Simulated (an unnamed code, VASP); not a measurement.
# AlN in two plane-wave programs, part 2 of 3

Wanted: the spread between two codes on one cell, functional and k mesh. The structure shown comes from an earlier run, which isn't shown and may have moved the atoms alone.

VASP 6.6.1 and the unnamed code.

So far: The starting structure; the unnamed code: elastic constants, LDA, pair 1.

**3. VASP: elastic constants, LDA, pair 1**

Level of this step: LDA; plane waves and PAW (Al, N) (VASP).

The same cell, functional (in two slightly different forms), mesh and smearing now go to VASP, with its own data sets.

Lines of VASP's logs that name or quote its potential files are left out.

Input file INCAR:

```
SYSTEM = AlN
PREC = Accurate
ENCUT = 600
EDIFF = 1E-08
NELM = 120
ISMEAR = 0
SIGMA = 0.02
LREAL = .FALSE.
ALGO = Normal
GGA = PW92
NBANDS = 14
LORBIT = 11
LWAVE = .FALSE.
LCHARG = .FALSE.
ISIF = 3
IBRION = 6
NFREE = 2
POTIM = 0.015
NSW = 1
LASPH = .TRUE.
GGA_COMPAT = .FALSE.
EFERMI = MIDGAP
```

Input file POSCAR:

```
AlN
1.0
    4.7651025842      0.0000000000      0.0000000000
   -2.3825512921      4.1266998896      0.0000000000
    0.0000000000      0.0000000000      3.3478579114
Al N
2 2
Direct
    0.3333333332      0.6666666668      0.9400000000
    0.6666666666      0.3333333334      0.4400000000
    0.3333333332      0.6666666668      0.4400000000
    0.6666666666      0.3333333334      0.9400000000
```

Input file KPOINTS:

```
Automatic mesh
0
Gamma
1 1 1
0 0 0
```

The projector-augmented-wave data sets are Al and N (LDA family, release 64).

The run is started by

```bash
mpirun -np 2 vasp_std
```

Some long numbers in the logs are rounded to 6 decimals here.

What it wrote:

```text
[banner, memory and clock lines left out]
running    2 mpi-ranks, on    1 nodes
 distrk:  each k-point on    2 cores,    1 groups
 distr:  one band on    1 cores,    2 groups

 POSCAR found type information on POSCAR AlN
 POSCAR found :  2 types and       4 ions
|                                                                             |
|               ----> ADVICE to this user running VASP <----                  |
|                                                                             |
|     You enforced a specific xc type in the INCAR file but a different       |
|     [... a line on the potential file left out ...]
|     I HOPE YOU KNOW WHAT YOU ARE DOING!                                     |
|                                                                             |

 LDA part: xc-table for (Slater(with rela. corr.)+PW92), standard interpolation
 POSCAR, INCAR and KPOINTS ok, starting setup
 FFT: planning ... GRIDC
 FFT: planning ... GRID_SOFT
 FFT: planning ... GRID
 WAVECAR not read
 entering main loop
       N       E                     dE             d eps       ncg     rms          rms(c)
DAV:   1     0.538138008471E+02    0.53814E+02   -0.81349E+03    28   0.108E+03
DAV:   2    -0.273148358634E+02   -0.81129E+02   -0.69881E+02    34   0.188E+02
DAV:   3    -0.335901558324E+02   -0.62753E+01   -0.62388E+01    40   0.569E+01
[... 5 lines left out ...]
DAV:   9    -0.247631422714E+02    0.26643E-02   -0.10407E-02    34   0.854E-01    0.392E-01
DAV:  10    -0.247658938975E+02   -0.27516E-02   -0.10028E-03    28   0.240E-01    0.702E-02
DAV:  11    -0.247658869766E+02    0.69209E-05   -0.13198E-04    28   0.842E-02    0.316E-02
DAV:  12    -0.247659326348E+02   -0.45658E-04   -0.20369E-05    28   0.319E-02    0.592E-03
DAV:  13    -0.247659335032E+02   -0.86842E-06   -0.96838E-07    28   0.783E-03    0.229E-03
DAV:  14    -0.247659335086E+02   -0.53647E-08   -0.35805E-08    40   0.146E-03
   1 F= -.24765934E+02 E0= -.24765934E+02  d E =0.000000E+00
[... from here on, the cycles between the ionic steps are left out ...]
   2 F= -.24763990E+02 E0= -.24763990E+02  d E =0.000000E+00
   3 F= -.24765841E+02 E0= -.24765841E+02  d E =0.000000E+00
  12 F= -.24764041E+02 E0= -.24764041E+02  d E =0.000000E+00
  13 F= -.24764041E+02 E0= -.24764041E+02  d E =0.000000E+00
  14 F= -.24766308E+02 E0= -.24766308E+02  d E =0.000000E+00
  15 F= -.24766308E+02 E0= -.24766308E+02  d E =0.000000E+00
  16 F= -.24758189E+02 E0= -.24758189E+02  d E =0.000000E+00
  17 F= -.24758189E+02 E0= -.24758189E+02  d E =0.000000E+00
  18 F= -.24765931E+02 E0= -.24765931E+02  d E =0.000000E+00
  19 F= -.24765931E+02 E0= -.24765931E+02  d E =0.000000E+00
  20 F= -.24758379E+02 E0= -.24758379E+02  d E =0.000000E+00
 Finite differences progress:
  Degree of freedom:  10/ 10
  Displacement:        1/  2
  Total:              19/ 20
 bond charge predicted
       N       E                     dE             d eps       ncg     rms          rms(c)
DAV:   1    -0.247665473071E+02   -0.81684E-02   -0.42033E+00    28   0.154E+01    0.626E-01
DAV:   2    -0.247606324290E+02    0.59149E-02   -0.19919E-02    40   0.131E+00    0.244E-01
DAV:   3    -0.247584017146E+02    0.22307E-02   -0.60354E-03    34   0.590E-01    0.953E-02
DAV:   4    -0.247583948706E+02    0.68440E-05   -0.58979E-04    40   0.181E-01    0.462E-02
DAV:   5    -0.247583824429E+02    0.12428E-04   -0.14141E-05    40   0.260E-02    0.151E-02
DAV:   6    -0.247583814390E+02    0.10039E-05   -0.20847E-06    40   0.101E-02    0.240E-03
DAV:   7    -0.247583814141E+02    0.24863E-07   -0.18608E-07    48   0.415E-03    0.133E-03
DAV:   8    -0.247583814171E+02   -0.30096E-08   -0.27928E-08    40   0.138E-03
  21 F= -.24758381E+02 E0= -.24758381E+02  d E =0.000000E+00
 Finite differences progress:
  Degree of freedom:  10/ 10
  Displacement:        2/  2
  Total:              20/ 20
```

Parts of OUTCAR (step 3):

```text
ion  position               nearest neighbor table
   1  0.333  0.667  0.940-   3 1.67   3 1.67   2 3.22   2 3.22   2 3.22   2 3.22   2 3.22   2 3.22

  LATTYP: Found a hexagonal cell.
 ALAT       =     4.7651025842
 C/A-ratio  =     0.7025783500

 Subroutine GETGRP returns: Found 24 space group operations
 (whereof  6 operations were pure point group operations)

The static configuration has the point symmetry C_3v.
 The point group associated with its full space group is D_6h.

 Found      1 irreducible k-points:

   k-points           NKPTS =      1   k-points in BZ     NKDIM =      1   number of bands    NBANDS=     14

   dimension x,y,z NGX =    40 NGY =   40 NGZ =   28
   dimension x,y,z NGXF=    80 NGYF=   80 NGZF=   56

   ENCUT  =  600.0 eV  44.10 Ry    6.64 a.u.   9.52  9.52  6.69*2*pi/ulx,y,z

   NELECT =      16.0000    total number of electrons

 k-points in reciprocal lattice and weights: Automatic mesh
   0.00000000  0.00000000  0.00000000       1.000

 average (electrostatic) potential at core
       1 -74.5713       2 -74.5714       3 -63.7764       4 -63.7760

 E-fermi :   2.5406

 k-point     1 :       0.0000    0.0000    0.0000
  band No.  band energies     occupation
    ...
      4      -0.7886      2.00000
      5      -0.7886      2.00000
      6       0.2222      2.00000
      7       1.6614      2.00000
      8       1.6614      2.00000
      9       3.4199      0.00000
     10       7.3164      0.00000
     11       9.0910      0.00000
     12       9.0910      0.00000
     13      11.6404      0.00000
    ...

  Total       -0.0658404     -0.0658404      1.4722464      0.0000000      0.0000000      0.0000000
  in kB       -1.6023618     -1.6023618     35.8301756      0.0000000      0.0000000      0.0000000
  external PRESSURE =      10.8751507 kB  Pullay stress =       0.0000000 kB

  energy-cutoff  :      600.00
  volume of cell :       65.83
      direct lattice vectors                 reciprocal lattice vectors
     4.765102584  0.000000000  0.000000000     0.209859071  0.121162191  0.000000000
    -2.382551292  4.126699890  0.000000000     0.000000000  0.242324382  0.000000000
     0.000000000  0.000000000  3.347857911     0.000000000  0.000000000  0.298698459

 POSITION                                       TOTAL-FORCE (eV/Angst)
 -----------------------------------------------------------------------------------
     -0.00000      2.75113      3.14699         0.000000      0.000000     -0.998090
      2.38255      1.37557      1.47306         0.000000      0.000000     -0.001316
     -0.00000      2.75113      1.45806         0.000000      0.000000      1.007635
      2.38255      1.37557      3.14699        -0.000000      0.000000     -0.008229
 -----------------------------------------------------------------------------------
    total drift:                                0.000001     -0.000001     -0.000036

  FREE ENERGIE OF THE ION-ELECTRON SYSTEM (eV)
  ---------------------------------------------------
  free  energy   TOTEN  =       -24.7583814171 eV

  energy  without entropy=      -24.7583814171  energy(sigma->0) =      -24.75838142

  SYMMETRIZED ELASTIC MODULI (kBar)
 Direction    XX          YY          ZZ          XY          YZ          ZX
 --------------------------------------------------------------------------------
 XX         221.1808      0.9264    361.2598      0.0000      0.0000     -0.0000
 YY           0.9264    221.1808    361.2598     -0.0000      0.0000      0.0000
 ZZ         361.2598    361.2598  10582.3392      0.0000     -0.0000     -0.0000
 XY          -0.0000      0.0000      0.0000    110.1272     -0.0000      0.0000
 YZ           0.0000      0.0000     -0.0000      0.0000    427.4188      0.0000
 ZX          -0.0000      0.0000     -0.0000     -0.0000      0.0000    427.4192
 --------------------------------------------------------------------------------

 Eigenvectors and eigenvalues of the dynamical matrix
 ----------------------------------------------------

   1 f  =   42.317882 THz   265.891097 2PiTHz 1411.572616 cm-1   175.012620 meV
             X         Y         Z           dx          dy          dz
     -0.000000  2.751133  3.146986    -0.000000   -0.000000    0.416435
      2.382551  1.375567  1.473057    -0.000000   -0.000000   -0.416435
     -0.000000  2.751133  1.473057     0.000000    0.000000   -0.571473
      2.382551  1.375567  3.146986    -0.000000   -0.000000    0.571473

   2 f  =   42.031378 THz   264.090938 2PiTHz 1402.015864 cm-1   173.827735 meV
             X         Y         Z           dx          dy          dz
     -0.000000  2.751133  3.146986    -0.000000    0.000000    0.413296
      2.382551  1.375567  1.473057    -0.000000    0.000000    0.413296
     -0.000000  2.751133  1.473057     0.000000   -0.000000   -0.573748
      2.382551  1.375567  3.146986    -0.000000    0.000000   -0.573748

   3 f  =    9.076169 THz    57.027255 2PiTHz  302.748425 cm-1    37.536004 meV
             X         Y         Z           dx          dy          dz
     -0.000000  2.751133  3.146986     0.000000    0.054211    0.000000
      2.382551  1.375567  1.473057    -0.000000   -0.054211   -0.000000
     -0.000000  2.751133  1.473057     0.000002    0.705026    0.000000
      2.382551  1.375567  3.146986    -0.000002   -0.705026   -0.000000

   4 f  =    9.076169 THz    57.027255 2PiTHz  302.748425 cm-1    37.536004 meV
             X         Y         Z           dx          dy          dz
     -0.000000  2.751133  3.146986    -0.054211    0.000000   -0.000000
      2.382551  1.375567  1.473057     0.054211   -0.000000    0.000000
     -0.000000  2.751133  1.473057    -0.705026    0.000002   -0.000000
      2.382551  1.375567  3.146986     0.705026   -0.000002    0.000000

   5 f  =    5.941846 THz    37.333722 2PiTHz  198.198660 cm-1    24.573491 meV
             X         Y         Z           dx          dy          dz
     -0.000000  2.751133  3.146986     0.000000    0.000000   -0.571473
      2.382551  1.375567  1.473057     0.000000    0.000000    0.571473
     -0.000000  2.751133  1.473057     0.000000    0.000000   -0.416435
      2.382551  1.375567  3.146986    -0.000000   -0.000000    0.416435

   6 f  =    0.000491 THz     0.003087 2PiTHz    0.016390 cm-1     0.002032 meV
             X         Y         Z           dx          dy          dz
     -0.000000  2.751133  3.146986    -0.546837    0.173698    0.000000
      2.382551  1.375567  1.473057    -0.546837    0.173698    0.000000
     -0.000000  2.751133  1.473057    -0.393884    0.125114    0.000000
      2.382551  1.375567  3.146986    -0.393884    0.125114    0.000000

   7 f  =    0.000491 THz     0.003087 2PiTHz    0.016390 cm-1     0.002032 meV
             X         Y         Z           dx          dy          dz
     -0.000000  2.751133  3.146986    -0.173698   -0.546837   -0.000000
      2.382551  1.375567  1.473057    -0.173698   -0.546837   -0.000000
     -0.000000  2.751133  1.473057    -0.125114   -0.393884   -0.000000
      2.382551  1.375567  3.146986    -0.125114   -0.393884   -0.000000

   8 f/i=    0.000464 THz     0.002917 2PiTHz    0.015486 cm-1     0.001920 meV
             X         Y         Z           dx          dy          dz
     -0.000000  2.751133  3.146986     0.000000   -0.000000    0.573748
      2.382551  1.375567  1.473057     0.000000   -0.000000    0.573748
     -0.000000  2.751133  1.473057     0.000000   -0.000000    0.413296
      2.382551  1.375567  3.146986     0.000000   -0.000000    0.413296

   9 f/i=    4.323192 THz    27.163415 2PiTHz  144.206154 cm-1    17.879276 meV
             X         Y         Z           dx          dy          dz
     -0.000000  2.751133  3.146986    -0.705026   -0.000017   -0.000000
      2.382551  1.375567  1.473057     0.705026    0.000017    0.000000
     -0.000000  2.751133  1.473057     0.054211    0.000001   -0.000000
      2.382551  1.375567  3.146986    -0.054211   -0.000001   -0.000000

  10 f/i=    4.323192 THz    27.163415 2PiTHz  144.206154 cm-1    17.879276 meV
             X         Y         Z           dx          dy          dz
     -0.000000  2.751133  3.146986     0.000017   -0.705026   -0.000000
      2.382551  1.375567  1.473057    -0.000017    0.705026   -0.000000
     -0.000000  2.751133  1.473057    -0.000001    0.054211   -0.000000
      2.382551  1.375567  3.146986     0.000001   -0.054211    0.000000

  11 f/i=   11.096933 THz    69.724084 2PiTHz  370.153830 cm-1    45.893205 meV
             X         Y         Z           dx          dy          dz
     -0.000000  2.751133  3.146986     0.413277   -0.000000   -0.000000
      2.382551  1.375567  1.473057     0.413277   -0.000000   -0.000000
     -0.000000  2.751133  1.473057    -0.573761    0.000000   -0.000000
      2.382551  1.375567  3.146986    -0.573761    0.000000    0.000000

  12 f/i=   11.096933 THz    69.724084 2PiTHz  370.153830 cm-1    45.893205 meV
             X         Y         Z           dx          dy          dz
     -0.000000  2.751133  3.146986     0.000000    0.413277    0.000000
      2.382551  1.375567  1.473057     0.000000    0.413277    0.000000
     -0.000000  2.751133  1.473057    -0.000000   -0.573761    0.000000
      2.382551  1.375567  3.146986    -0.000000   -0.573761    0.000000

 ELASTIC MODULI CONTR FROM IONIC RELAXATION (kBar)
 Direction    XX          YY          ZZ          XY          YZ          ZX
 --------------------------------------------------------------------------------
 XX        -200.0094    200.0094     -0.0000      0.0000      0.0000     -0.0000
 YY         200.0094   -200.0094      0.0000     -0.0000      0.0000      0.0000
 ZZ          -0.0000      0.0000     -0.0000      0.0000      0.0000     -0.0000
 XY           0.0000     -0.0000      0.0000   -200.0094      0.0000      0.0000
 YZ           0.0000      0.0000      0.0000      0.0000      0.0000      0.0000
 ZX          -0.0000      0.0000     -0.0000      0.0000      0.0000     -0.0000
 --------------------------------------------------------------------------------

 TOTAL ELASTIC MODULI (kBar)
 Direction    XX          YY          ZZ          XY          YZ          ZX
 --------------------------------------------------------------------------------
 XX          21.1714    200.9358    361.2598      0.0000      0.0000     -0.0000
 YY         200.9358     21.1714    361.2598     -0.0000      0.0000      0.0000
 ZZ         361.2598    361.2598  10582.3392      0.0000     -0.0000     -0.0000
 XY           0.0000     -0.0000      0.0000    -89.8822     -0.0000      0.0000
 YZ           0.0000      0.0000     -0.0000      0.0000    427.4188      0.0000
 ZX          -0.0000      0.0000     -0.0000     -0.0000      0.0000    427.4192
 --------------------------------------------------------------------------------

 total charge
# of ion       s       p       d       tot
------------------------------------------
    1        0.189   0.728   0.000   0.917
    2        0.189   0.728   0.000   0.917
    3        1.153   2.638   0.000   3.791
    4        1.153   2.638   0.000   3.791
--------------------------------------------------
tot          2.684   6.732   0.000   9.416
```

CONTCAR:

```
AlN
   1.00000000000000
     4.7651025842000001    0.0000000000000000    0.0000000000000000
    -2.3825512921000001    4.1266998896000002    0.0000000000000000
     0.0000000000000000    0.0000000000000000    3.3478579114000002
  Al              N
     2     2
Direct
     0.3333333332000024    0.6666666667999976    0.9399999999999977
     0.6666666666000012    0.3333333333999988    0.4399999999999977
     0.3333333332000024    0.6666666667999976    0.4355195231109033
     0.6666666666000012    0.3333333333999988    0.9399999999999977
```

The last energy, forces, stress and levels in OUTCAR belong to the last displaced cell, not to the cell of POSCAR. With imaginary modes the cell is no minimum, so the ionic parts of its dielectric, piezoelectric and elastic tensors have no meaning.

Levels, forces or a CONTCAR printed for this step are those of its last displaced cell, not of the structure at rest.

**4. Comparison**

Known differences besides the potentials themselves: the cutoff is 420 eV in the unnamed code and 600 eV in VASP; VASP's log shows a relativistic correction to its local exchange, the unnamed code's none; VASP takes each elastic constant from one size of strain, the unnamed code from those that its log lists. Total energies have different zeros and are not compared.

Compared:

| quantity | unnamed code | VASP | difference |
| --- | --- | --- | --- |
| C11 (GPa) | -5704.5 | 2.1 | -269177.90 % |
| C22 (GPa) | -5704.5 | 2.1 | -269177.90 % |
| C33 (GPa) | 1002.7 | 1058.2 | -5.25 % |
| C12 (GPa) | 2510.7 | 20.1 | +12397.24 % |
| C13 (GPa) | 37.4 | 36.1 | +3.54 % |
| C23 (GPa) | 37.4 | 36.1 | +3.54 % |
| C44 (GPa) | 44.6 | 42.7 | +4.42 % |
| C55 (GPa) | 44.6 | 42.7 | +4.42 % |
| C66 (GPa) | -4107.6 | -9.0 | +45590.48 % |

**5. The unnamed code: elastic constants, LDA, pair 2**

Elastic constants are differences of stresses under small strains, so they test the stress and the mesh. The cell compared in this pair holds 40.84 Å³, against 65.83 Å³ for the pair before.

The structure shown comes from an earlier run, which isn't shown and may have moved the atoms alone.

Input file input.yaml:

```yaml
crystal:
  lattice:
    - [3.0887655775, 0.0, 0.0]
    - [-1.5443827888, 2.6749494565, 0.0]
    - [0.0, 0.0, 4.9432241273]
  atoms:
    - { symbol: Al, position: [0.3333333333, 0.6666666667, -0.0009932466] }
    - { symbol: Al, position: [0.6666666667, 0.3333333333, 0.4990067534] }
    - { symbol: "N", position: [0.3333333333, 0.6666666667, 0.3809932466] }
    - { symbol: "N", position: [0.6666666667, 0.3333333333, 0.8809932466] }
kpoints:
  mp_grid: { grid: [9, 9, 4] }
hamiltonian:
  xc: lda
scf:
  occupations: { method: gaussian, width: 0.02 }
output:
  forces: true
  stress: true
  eigenvalues: true
elastic:
  mode: relaxed_ion
  stencil: two_point
```

The run is started by

```bash
dft run input.yaml --threads 4 --pin off --max-ram 8192MiB --backend cpu --events-out ev --progress --plain --runs-dir out
```

What it wrote:

```text
[...]
Crystal: 4 atoms, lattice volume = 40.842 Å³
Basis set: ecut = 420 eV, 785 PW (Γ)
Bands: 12, of which v1, the nominal top of the filled ones, is band 8 counted from 1 (7 counted from 0)
Symmetry: 12 space group operations
[...]
k-points: 36 of 324 (time reversal used)
[...]
2.000e-3       0.7439       -1779.7138807       6    6010    811   relax 3 steps, max|allowed force component| 2.05e-6 eV/Å
[...]
δ    σ_23 (GPa)             F (eV)   n_scf  n_hpsi   n_pw
    -2.000e-3      -0.2312       -1779.7140370       6   15877    809   relax 3 steps, max|allowed force component| 1.14e-5 eV/Å
     2.000e-3       0.2312       -1779.7140370       6   15876    809   relax 4 steps, max|allowed force component| 8.90e-7 eV/Å
[key lines of the parts left out:]
SCF converged after 7 iterations
Free energy (F): -1779.714109 eV
Fermi energy:    9.310314 eV
P = ⅓ Tr σ = -0.0048 GPa (-0.048 kbar)
```

Wall time 41 s (4 threads of Arm Neoverse N1, shared host); peak memory 0.37 GiB.

**Rerun: too coarse a k mesh for elastic constants**

The elastic constants of VASP's elastic run in step 3 come from the Γ point alone. They are small differences of stresses, which magnify any error of sampling. VASP doesn't warn of that. The tensor has a negative eigenvalue, which would make the crystal mechanically unstable.

Below, "first run" is VASP's elastic run in step 3. The reruns have denser meshes. The cell needs mending first: a single point on a 12×12×14 mesh shows a stress of up to 31.4 GPa on it. It is relaxed there (ISIF = 3; 3 runs), which takes its volume from 16.46 to 9.54 Å³ an atom, and the series runs on that cell. The relaxation frees the cell's shape and the atoms too, within their symmetry. So the new constants are those of the relaxed structure (space group No. 194), which lies 1.291 eV an atom below the first run's on that mesh, and needn't be the material's lowest. Changes from the first run's INCAR to the rerun's:

```diff
+KPAR = 2
```

The rerun's KPOINTS:

```
Automatic mesh
0
Gamma
12 12 8
0 0 0
```

KPAR sets how the ranks divide the work, and VASP may round the number of bands up to suit it. The runs side by side:

| run | k mesh | volume (Å³/atom) | C11 (GPa) | C33 (GPa) | C12 (GPa) | C66 (GPa) |
| --- | --- | --- | --- | --- | --- | --- |
| first run | 1×1×1 | 16.46 | 2.1 | 1058.2 | 20.1 | -9.0 |
| the same again | 1×1×1 | 16.46 | 2.1 | 1058.2 | 20.1 | -9.0 |
| test | 8×8×6 | 9.54 | 371.2 | 332.1 | 205.5 | 82.9 |
| rerun | 12×12×8 | 9.54 | 371.2 | 332.1 | 205.5 | 82.9 |

The last two rows agree within 0.1 GPa, so the tabulated values have converged to about that. The first run was on 2 MPI ranks of Intel Xeon at 3.10GHz (Skylake/Cascade Lake), shared host. The later ones used another build of VASP 6.6.1, on AMD EPYC (Zen 4) in virtual machines on shared hosts.

C11 goes from 2.1 to 371.2 GPa, C33 goes from 1058.2 to 332.1 GPa, C12 goes from 20.1 to 205.5 GPa and C66 goes from -9.0 to 82.9 GPa. The rerun's tensor is that of a stable crystal, so the instability came from the set-up. The first constants, modes and cell are no properties of AlN. The unnamed code's run of that pair had the same setting and wasn't repeated, so the pair only shows how the two programs differ on such a set-up.

(Part 2 of 3 ends here.)

[Lines on the potential files, build, host, timing and source positions are cut from VASP's logs without a mark.]

[Logs are printed without paths, hosts, clocks, repeated set-up lines and the standing remarks that a program may print on its own settings, such as how far it seeks lower states.]

[Hosts, paths, dates, database ids (printed as entryN), source tags and the programs' standing remarks are cut or masked in the printed files.]

[VASP runs that did not converge can be left out without a line of their own.]
